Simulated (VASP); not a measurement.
# CsPbBr3: from the relaxed cell to its vibrations, part 2 of 2

What lattice, stiffness and vibrations does CsPbBr3 have at one level of theory? The starting structure is a measured crystal structure from the Crystallography Open Database. All runs use LDA.

VASP 6.6.1.

So far. Step 3 (Elastic constants): The elastic tensor has C11 = 60.9, C12 = 7.0, C44 = 3.7 GPa; its Hill averages are a bulk modulus of 25.0 and a shear modulus of 9.3 GPa. Step 4 (Modes of the relaxed cell): The zone-centre modes at 38.718 Å³ an atom are T1u (3) 116.1, T1u (2) 32.5, T2u -7.3, T1u (1) -21.8 cm⁻¹.

### Step 5. Modes at 0.97 of that volume

Level of this step: LDA; plane waves and PAW (Pb_d, Cs_sv, Br) (VASP).

Shape and positions were first relaxed at this volume, in a run that isn't shown.

Input file INCAR:

```
SYSTEM = CsPbBr3
PREC = Accurate
ENCUT = 500
EDIFF = 1E-08
NELM = 100
ISMEAR = 0
SIGMA = 0.03
LREAL = .FALSE.
ALGO = Normal
GGA = CA
NBANDS = 28
LORBIT = 11
LWAVE = .FALSE.
LCHARG = .FALSE.
KPAR = 8
IBRION = 8
LEPSILON = .TRUE.
LPEAD = .TRUE.
ISIF = 2
```

Input file POSCAR:

```
CsPbBr3
1.0
    5.7264560115      0.0000000000      0.0000000000
    0.0000000000      5.7264560115      0.0000000000
    0.0000000000      0.0000000000      5.7264560115
Pb Cs Br
1 1 3
Direct
    0.5000000000      0.5000000000      0.5000000000
    0.0000000000      0.0000000000      0.0000000000
    0.5000000000      0.5000000000      0.0000000000
    0.5000000000      0.0000000000      0.5000000000
    0.0000000000      0.5000000000      0.5000000000
```

Input file KPOINTS:

```
Automatic mesh
0
Gamma
6 6 6
0 0 0
```

Potentials, in the order of the species: Pb_d, Cs_sv and Br (LDA family, release 64).

Launch:

```console
$ mpirun -np 8 vasp_std
```

Output:

```text
[... set-up lines as in an earlier step ...]
 entering main loop
       N       E                     dE             d eps       ncg     rms          rms(c)
DAV:   1     0.391251842644E+03    0.39125E+03   -0.18801E+04  1120   0.139E+03
DAV:   2     0.294003412917E+02   -0.36185E+03   -0.34998E+03  1308   0.317E+02
DAV:   3    -0.165025464087E+02   -0.45903E+02   -0.45274E+02  1396   0.121E+02
DAV:   4    -0.182485677497E+02   -0.17460E+01   -0.17417E+01  1396   0.288E+01
[...]
DAV:  14    -0.178348114371E+02    0.46952E-07   -0.82872E-07  1668   0.637E-03    0.145E-03
DAV:  15    -0.178348114235E+02    0.13583E-07   -0.65582E-08  1488   0.192E-03    0.824E-04
DAV:  16    -0.178348114210E+02    0.24902E-08   -0.14135E-08   900   0.998E-04
   1 F= -.17834811E+02 E0= -.17834811E+02  d E =-.140498E-12
 Linear response reoptimize wavefunctions to high precision
DAV:   1    -0.178348114212E+02   -0.22510E-09   -0.34463E-09   900   0.383E-04
DAV:   2    -0.178348114213E+02   -0.39108E-10   -0.23405E-10   752   0.108E-04
 Linear response to external field (no local field effect), progress :
[...]
RMM:  12    -0.149099635663E+00   -0.36089E-08    0.85441E-09  6949   0.118E-04    0.159E-06
 first order change of Fermi-energy  -0.16332E-05
 force on displaced ion       3 direction 1 :   0.017   0.000   0.000
 Born effective charge ion    3 direction 1 :  -0.684   0.000   0.000
 Linear response progress:
  Degree of freedom:   4/  4
       N       E                     dE             d eps       ncg     rms          rms(c)
RMM:   1    -0.149427317662E+00   -0.14943E+00    0.99264E-02  4531   0.137E+00
RMM:   2    -0.148483283966E+00    0.94403E-03   -0.30721E-03  3678   0.370E-01    0.118E-01
RMM:   3    -0.148991133773E+00   -0.50785E-03   -0.80063E-04  3800   0.146E-01    0.547E-02
RMM:   4    -0.149409061557E+00   -0.41793E-03   -0.15726E-04  3741   0.607E-02    0.867E-03
[...]
RMM:   8    -0.149444934739E+00   -0.48709E-05   -0.16321E-07  3831   0.146E-03    0.242E-04
RMM:   9    -0.149444955738E+00   -0.20999E-07   -0.77516E-08  4176   0.678E-04    0.114E-04
RMM:  10    -0.149444947884E+00    0.78544E-08   -0.75757E-08  4034   0.287E-04    0.218E-05
 first order change of Fermi-energy  -0.27552E-03
 force on displaced ion       3 direction 3 :   0.000   0.000  -3.815
 Born effective charge ion    3 direction 3 :   0.000   0.000  -4.388
 Born effective charges drift removed
 Linear response finished
```

The job ended after 6.4 min (8 MPI ranks of Intel Xeon Platinum 8488C (Sapphire Rapids), shared host; peak memory 7.9 GiB).

Parts of OUTCAR (step 5):

```text
  Total        0.7847871      0.7847871      0.7847871      0.0000000      0.0000000     -0.0000000
  in kB        6.6958335      6.6958335      6.6958335      0.0000000      0.0000000     -0.0000000
  external PRESSURE =       6.6958335 kB  Pullay stress =       0.0000000 kB

 POSITION                                       TOTAL-FORCE (eV/Angst)
 -----------------------------------------------------------------------------------
      2.86323      2.86323      2.86323         0.000000      0.000000      0.000000
      0.00000      0.00000      0.00000         0.000000      0.000000      0.000000
      2.86323      2.86323      0.00000         0.000000      0.000000      0.000000
      2.86323      0.00000      2.86323         0.000000      0.000000      0.000000
      0.00000      2.86323      2.86323         0.000000      0.000000      0.000000
 -----------------------------------------------------------------------------------
    total drift:                                0.000000     -0.000000     -0.000000

 MACROSCOPIC STATIC DIELECTRIC TENSOR (including local field effects in DFT)
 ------------------------------------------------------
           5.422913     0.000000    -0.000000
           0.000000     5.422913     0.000000
           0.000000     0.000000     5.422913
 ------------------------------------------------------

 MACROSCOPIC STATIC DIELECTRIC TENSOR IONIC CONTRIBUTION
 ------------------------------------------------------
           5.309310     0.000000     0.000000
           0.000000     5.309310     0.000000
           0.000000     0.000000     5.309310
 ------------------------------------------------------

[... 1 part as in an earlier step ...]

[... 1 further part left out ...]
```

The zone-centre modes at 37.557 Å³ an atom are T1u (3) 130.4, T1u (2) 28.7, T2u -14.2, T1u (1) -16.7 cm⁻¹.

### Step 6. Modes at 1.03 of that volume

Shape and positions were first relaxed at this volume, in a run that isn't shown.

INCAR is that of step 5.

Changes to POSCAR since step 5:

```diff
@@ -2,5 +2,5 @@
 1.0
-    5.7264560115      0.0000000000      0.0000000000
-    0.0000000000      5.7264560115      0.0000000000
-    0.0000000000      0.0000000000      5.7264560115
+    5.8421731684      0.0000000000      0.0000000000
+    0.0000000000      5.8421731684      0.0000000000
+    0.0000000000      0.0000000000      5.8421731684
 Pb Cs Br
```

KPOINTS is that of step 5.

Launch:

```console
$ mpirun -np 8 vasp_std
```

Output:

```text
[... set-up lines as in an earlier step ...]
 entering main loop
       N       E                     dE             d eps       ncg     rms          rms(c)
DAV:   1     0.389634693426E+03    0.38963E+03   -0.18407E+04  1120   0.136E+03
DAV:   2     0.262387612276E+02   -0.36340E+03   -0.35129E+03  1380   0.310E+02
DAV:   3    -0.168481671485E+02   -0.43087E+02   -0.42826E+02  1400   0.116E+02
DAV:   4    -0.183190576702E+02   -0.14709E+01   -0.14667E+01  1424   0.279E+01
[...]
DAV:  13    -0.178277018463E+02    0.18073E-06   -0.86973E-07  1548   0.773E-03    0.236E-03
DAV:  14    -0.178277017823E+02    0.64035E-07   -0.58157E-07  1644   0.681E-03    0.699E-04
DAV:  15    -0.178277017729E+02    0.93919E-08   -0.58147E-08  1348   0.217E-03
   1 F= -.17827702E+02 E0= -.17827702E+02  d E =-.127865E-18
 Linear response reoptimize wavefunctions to high precision
DAV:   1    -0.178277017731E+02   -0.20100E-09   -0.55780E-09  1120   0.445E-04
DAV:   2    -0.178277017732E+02   -0.71395E-10   -0.33349E-10   772   0.133E-04
 Linear response to external field (no local field effect), progress :
[...]
RMM:  18    -0.149633749522E+00    0.14345E-09   -0.23018E-07  6420   0.115E-04    0.824E-08
 first order change of Fermi-energy  -0.24917E-03
 force on displaced ion       3 direction 1 :  -0.054   0.000   0.000
 Born effective charge ion    3 direction 1 :  -0.714   0.000   0.000
 Linear response progress:
  Degree of freedom:   4/  4
       N       E                     dE             d eps       ncg     rms          rms(c)
RMM:   1    -0.149605431440E+00   -0.14961E+00    0.10012E-01  4482   0.133E+00
RMM:   2    -0.149014523553E+00    0.59091E-03   -0.31279E-03  3638   0.352E-01    0.110E-01
RMM:   3    -0.149457580699E+00   -0.44306E-03   -0.65450E-04  3812   0.140E-01    0.494E-02
RMM:   4    -0.149872267969E+00   -0.41469E-03   -0.13795E-04  3732   0.539E-02    0.830E-03
[...]
RMM:  12    -0.149909084611E+00   -0.43201E-07   -0.80569E-08  4232   0.137E-04    0.110E-05
RMM:  13    -0.149909121817E+00   -0.37207E-07    0.10878E-08  4428   0.116E-04    0.185E-06
RMM:  14    -0.149909125662E+00   -0.38444E-08    0.20551E-08  4220   0.109E-04    0.101E-06
 first order change of Fermi-energy  -0.33636E-03
 force on displaced ion       3 direction 3 :  -0.000   0.000  -2.383
 Born effective charge ion    3 direction 3 :   0.000   0.000  -4.265
 Born effective charges drift removed
 Linear response finished
```

It took 10 min on 8 MPI ranks; peak memory 8.5 GiB; 74 min of CPU time.

OUTCAR, selected parts (step 6):

```text
  Total       -1.0252217     -1.0252217     -1.0252217     -0.0000000      0.0000000     -0.0000000
  in kB       -8.2376835     -8.2376835     -8.2376835     -0.0000000      0.0000000     -0.0000000
  external PRESSURE =      -8.2376835 kB  Pullay stress =       0.0000000 kB

 POSITION                                       TOTAL-FORCE (eV/Angst)
 -----------------------------------------------------------------------------------
      2.92109      2.92109      2.92109         0.000000      0.000000      0.000000
      0.00000      0.00000      0.00000         0.000000      0.000000      0.000000
      2.92109      2.92109      0.00000         0.000000      0.000000      0.000000
      2.92109      0.00000      2.92109         0.000000      0.000000      0.000000
      0.00000      2.92109      2.92109         0.000000      0.000000      0.000000
 -----------------------------------------------------------------------------------
    total drift:                                0.000000     -0.000000     -0.000000

 MACROSCOPIC STATIC DIELECTRIC TENSOR (including local field effects in DFT)
 ------------------------------------------------------
           5.008773     0.000000     0.000000
          -0.000000     5.008773     0.000000
          -0.000000    -0.000000     5.008773
 ------------------------------------------------------

 MACROSCOPIC STATIC DIELECTRIC TENSOR IONIC CONTRIBUTION
 ------------------------------------------------------
           8.199946    -0.000000     0.000000
          -0.000000     8.199946     0.000000
           0.000000     0.000000     8.199946
 ------------------------------------------------------

[... 1 part as in an earlier step ...]

[... 1 further part left out ...]
```

The zone-centre modes at 39.880 Å³ an atom are T1u (3) 101.6, T1u (2) 36.1, T2u 5.7, T1u (1) -24.1 cm⁻¹.

### Step 7. All runs side by side

```csv
run,volume (Å³/atom),T1u (3),T1u (2),T2u,T1u (1),core minutes
relaxation,38.718,-,-,-,-,1.41
elastic constants,38.718,-,-,-,-,114.0
modes of the relaxed cell,38.718,116.1,32.5,-7.3,-21.8,52.0
modes at 0.97 of that volume,37.557,130.4,28.7,-14.2,-16.7,51.3
modes at 1.03 of that volume,39.88,101.6,36.1,5.7,-24.1,79.6
```

Modes are in cm⁻¹, degenerate ones as one, matched by symmetry and order. A number in brackets counts the listed modes of one symmetry from the lowest. The symmetry labels come from an automatic analysis and can be wrong where levels nearly coincide. Core minutes are wall time times ranks of the run shown, on a shared host.

### Step 8. Summary of results

| Property | Result |
| --- | --- |
| relaxed volume | 38.72 Å³/atom |
| bulk modulus from two volumes | 25.4 GPa |
| Hill shear modulus | 9.34 GPa |
| mode T1u (3) | 116.1 cm⁻¹ |
| mode T1u (2) | 32.5 cm⁻¹ |
| mode T2u | -7.3 cm⁻¹ |
| mode T1u (1) | -21.8 cm⁻¹ |
| Grüneisen parameter of T1u (3) | 4.14 |
| Grüneisen parameter of T1u (2) | -3.78 |

At the LDA level CsPbBr3 relaxes to 38.72 Å³ an atom. The bulk modulus is 25.4 GPa from the pressures at two volumes and 25.0 GPa as the Hill average of the elastic tensor, so the two routes agree. The mode Grüneisen parameters, from the cells at 0.97 and 1.03 of the volume, run from -3.78 (T1u (2)) to 4.14 (T1u (3)). Levels that come within 1 cm⁻¹ of another or under 2 cm⁻¹, or whose frequency doesn't run one way with the volume, are left out of this. Soft modes change by more than one parameter describes: T2u goes from -14.2 to 5.7 cm⁻¹ between the two cells; T1u (1) goes from -16.7 to -24.1 cm⁻¹ between the two cells. Imaginary modes appear in the modes of the relaxed cell, modes at 0.97 of that volume and modes at 1.03 of that volume, given as negative numbers, so the symmetric structure may be unstable. On the mesh of the mode run the relaxed cell still holds -0.14 GPa, so the volume, relaxed on a 4×4×4 mesh, is off by about 0.6 %, which bears on soft modes. The dielectric constants and Born charges in the logs aren't compared here; at a small gap they can be far off, and in a run without a gap they mean nothing. The frequencies are harmonic, and the splitting of polar modes by their long-range field is left out. All values are for a static lattice. Further runs on this material are not shown.

### Correction: too coarse a k mesh for the dielectric tensor

The dielectric tensor of the phonon run in step 5 comes from a 6×6×6 mesh. It converges far more slowly with the k mesh than the energy does, because the transitions with the least energy weigh most and often lie in a small part of the zone. VASP doesn't warn of that, so only denser meshes can show it.

The rerun has a denser mesh (without the modes, to save time). Changes to INCAR:

```diff
-IBRION = 8
```

KPOINTS:

```
Automatic mesh
0
Gamma
12 12 12
0 0 0
```

The runs side by side:

| run | k mesh | ε∞ xx | Born charge zz of the first Br (e) | wall time |
| --- | --- | --- | --- | --- |
| first run | 6×6×6 | 5.423 | -4.388 | 6.4 min |
| the same again | 6×6×6 | 5.423 | -4.388 | 4.2 min |
| test | 9×9×9 | 5.557 | -4.358 | 3.3 min |
| rerun | 12×12×12 | 5.576 | -4.363 | 7.2 min |

The last two rows agree within 0.019 in ε∞ and 0.005 e, so these results are converged in this setting to about that. The first run was on 8 MPI ranks of Intel Xeon Platinum 8488C (Sapphire Rapids), shared host. The new runs used another build of VASP 6.6.1, on 16 MPI ranks of AMD EPYC (Zen 3) in a virtual machine, shared host.

The same test was made on these other runs of the study:

| run | quantity | first | rerun | wall time, on various hosts |
| --- | --- | --- | --- | --- |
| LDA phonon run, first cell vector 5.842 Å (step 6), rerun on 12×12×12 | ε∞ xx | 5.009 | 5.108 | 10 min (8 ranks) → 7.9 min (16 ranks) |
|  | Born charge zz of the first Br (e) | -4.265 | -4.251 |  |

ε∞ xx goes from 5.423 to 5.576 (+2.8 %). The new values replace the first ones. Whatever else rests on the first run is still printed as it gave it, and may be off too.

[Lines on the potential files, build, host, timing and source positions are cut from VASP's logs without a mark.]

[Logs are printed without paths, hosts, clocks, repeated set-up lines and the standing remarks that a program may print on its own settings, such as how far it seeks lower states.]

[Hosts, paths, dates, database ids (printed as entryN), source tags and the programs' standing remarks are cut or masked in the printed files.]
